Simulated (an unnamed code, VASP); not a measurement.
## Mn in VASP and in the unnamed code

The input INCAR:

```
PREC = Accurate
ENCUT = 600
EDIFF = 1E-7
ISMEAR = 0
SIGMA = 0.1
LREAL = F
LASPH = T
NELM = 80
ALGO = Fast
ISIF = 3
LWAVE = F
LCHARG = F
IBRION = 2
NSW = 80
EDIFFG = -0.01
```

Contents of KPOINTS:

```
Automatic mesh
0
Gamma
  18 18 6
```

Contents of POSCAR:

```
Mn
1.0
    2.4528838612      0.0000000000      0.0000000000
   -1.2264419306      2.1242597363      0.0000000000
    0.0000000000      0.0000000000      8.1276052952
Mn
4
Direct
    0.3333333333      0.6666666667      0.1327693778
    0.6666666667      0.3333333333      0.6327693778
    0.3333333333      0.6666666667      0.3672306222
    0.6666666667      0.3333333333      0.8672306222
```

Input for the unnamed code:

```yaml
crystal:
  lattice:
    - [2.4528838612, 0.0, 0.0]
    - [-1.2264419306, 2.1242597363, 0.0]
    - [0.0, 0.0, 8.1276052952]
  atoms:
    - { symbol: Mn, position: [0.3333333333, 0.6666666667, 0.1327693778] }
    - { symbol: Mn, position: [0.6666666667, 0.3333333333, 0.6327693778] }
    - { symbol: Mn, position: [0.3333333333, 0.6666666667, 0.3672306222] }
    - { symbol: Mn, position: [0.6666666667, 0.3333333333, 0.8672306222] }
basis:
  ecutwfc: 420
kpoints:
  mp_grid: { grid: [18, 18, 6] }
hamiltonian:
  xc: lda
scf:
  occupations: { method: gaussian, width: 0.1 }
output:
  forces: true
  stress: true
  eigenvalues: true
relax:
  adjacent_minimum: "off"
  f_tol: 0.01
  max_steps: 60
  cell: { stress_tol: 0.1 }
```

Alike in both runs: task relaxation of cell and atoms; functional LDA; k mesh 18 × 18 × 6; occupations gaussian, width 0.1 eV; no spin polarisation.

|  | VASP | unnamed code |
| --- | --- | --- |
| version | VASP 6.6.1 | unnamed code |
| potentials or method | VASP PAW LDA potentials, release 64 (Mn_pv) | scalar-relativistic, plane waves, PAW |
| plane-wave cutoff (eV) | 600 | 420 |
| valence electrons in the cell | 52 | 60 |

|  | VASP | unnamed code | unnamed code less VASP |
| --- | --- | --- | --- |
| gap on the k mesh at the Fermi level, each at its own relaxed structure (eV) | none | none | - |
| relaxed volume (Å³/atom) | 10.58 | 10.58 | +0.003 |
| relaxed length of the cell vector where the two differ most in proportion (Å) | 8.169 | 8.128 | -0.0406 |

LDA's correlation is that of Perdew and Zunger in VASP and of Perdew and Wang (1992) in the unnamed code. A gap of «none» marks a metal or a gap that the smearing closes. VASP's potentials hold 52 valence electrons a cell and the unnamed code's 60, so a difference there can come from the potentials and not from the codes.

Noted on VASP's run: too few bands were computed for a metal, which may touch its energy and stress.

How long it took:

|  | VASP | unnamed code |
| --- | --- | --- |
| wall time | not given | 16 s |
| run on | 1 core | 1 thread |
| processor | Intel Xeon 8259CL | AMD EPYC 9R45 (Zen 5) |
| launch command | `mpirun -np 1 vasp_std > vasp.out` | `dft run input.yaml --threads 1 --pin off --max-ram 2560MiB --backend cpu --events-out ev --progress --plain --runs-dir out` |

Each time is that of a single run on a host shared with other jobs, which can slow it. The unnamed code's time covers its whole relaxation, of 4 steps. The unnamed code was a development build.

Refining the calculation:

There is a warning in the output of the VASP run above:

```
Your highest band is occupied at some k-points! Unless you are
performing a calculation for an insulator or semiconductor, without
unoccupied bands, you have included TOO FEW BANDS!! Please increase
the parameter NBANDS in file INCAR to ensure that the highest band
is unoccupied at all k-points. It is always recommended to include
a few unoccupied bands to accelerate the convergence of
molecular-dynamics runs (even for insulators or semiconductors),
since the presence of unoccupied bands improves wavefunction
prediction and helps to suppress 'band-crossings'.
```

With 31 bands the highest one wasn't always empty. A run without an empty band can't tell whether further states should be occupied, and if they should, its results are off.

The run was repeated with this line in the INCAR, all else as before:

```
NBANDS = 44
```

The warning no longer appears.

|  | first run | second run |
| --- | --- | --- |
| relaxed volume per atom (Å³) | 10.58 | 10.57 |
| relaxed length of the third cell vector (Å) | 8.169 | 8.169 |

Here the values hardly move, which could only be known by checking.

Both runs used VASP 6.6.1, the later one in a build with local bug fixes.
